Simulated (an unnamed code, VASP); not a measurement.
# Two plane-wave programs on CsHf

```xyz
2
Lattice="0.0000 3.5047 3.5047 3.5047 0.0000 3.5047 3.5047 3.5047 0.0000" Properties=species:S:1:pos:R:3 pbc="T T T"
Cs    0.0000    0.0000    0.0000
Hf    3.5047    3.5047    3.5047
```

Alike in both runs: task relaxation of cell and atoms; functional PBE; k mesh 14 × 14 × 14; occupations gaussian, width 0.1 eV; no spin polarisation.

|  | VASP | unnamed code |
| --- | --- | --- |
| version | VASP 6.6.1 | unnamed code |
| potentials or method | VASP PAW PBE potentials, release 64 (Cs_sv, Hf_pv), cutoff 600 eV | scalar-relativistic, plane waves, PAW |
| valence electrons in the cell | 19 | 35 |

VASP gave:

```
gap on the k mesh at the Fermi level, each at its own relaxed structure (eV) : none
relaxed volume (Å³/atom)                                                     : 43.94
relaxed cell length with the largest relative difference (Å)                 : 4.990
```

Q: Which values does the unnamed code return?

A: gap on the k mesh at the Fermi level, each at its own relaxed structure (eV): none; relaxed volume (Å³/atom): 44.05; relaxed cell length with the largest relative difference (Å): 4.994.

A gap of «none» marks a metal or a gap that the smearing closes. VASP's potentials hold 19 valence electrons a cell and the unnamed code's 35, so a difference there can come from the potentials and not from the codes.

Neither program's run includes spin-orbit coupling. Noted on VASP's run: too few bands were computed for a metal, which may touch its energy and stress.

How long it took:

|  | VASP | unnamed code |
| --- | --- | --- |
| wall time | not given | 48 s |
| run on | 1 core | 1 thread |
| processor | Intel Xeon 6975P-C (Granite Rapids) | Arm Neoverse V1 |
| launch command | `mpirun -np 1 vasp_std > vasp.out` | `dft run input.yaml --threads 1 --pin off --max-ram 2560MiB --backend cpu --events-out ev --progress --plain --runs-dir out` |

Each time is that of a single run on a host shared with other jobs, which can slow it. The unnamed code's time covers its whole relaxation, of 4 steps. The unnamed code was a development build.

A closer look at the VASP input:

The output of the VASP run above holds a warning:

```
Your highest band is occupied at some k-points! Unless you are
performing a calculation for an insulator or semiconductor, without
unoccupied bands, you have included TOO FEW BANDS!! Please increase
the parameter NBANDS in file INCAR to ensure that the highest band
is unoccupied at all k-points. It is always recommended to include
a few unoccupied bands to accelerate the convergence of
molecular-dynamics runs (even for insulators or semiconductors),
since the presence of unoccupied bands improves wavefunction
prediction and helps to suppress 'band-crossings'.
```

With 13 bands the highest one wasn't always empty. A run without an empty band can't tell whether further states should be occupied, and if they should, its results are off.

The run was repeated with this line in the INCAR, and nothing else changed:

```
NBANDS = 19
```

The warning no longer appears.

|  | first run | second run |
| --- | --- | --- |
| relaxed volume per atom (Å³) | 43.94 | 44.01 |
| relaxed length of the first cell vector (Å) | 4.990 | 4.993 |

Here the values hardly move, which could only be known by checking.

Both runs used VASP 6.6.1, the later one in a build with local bug fixes.
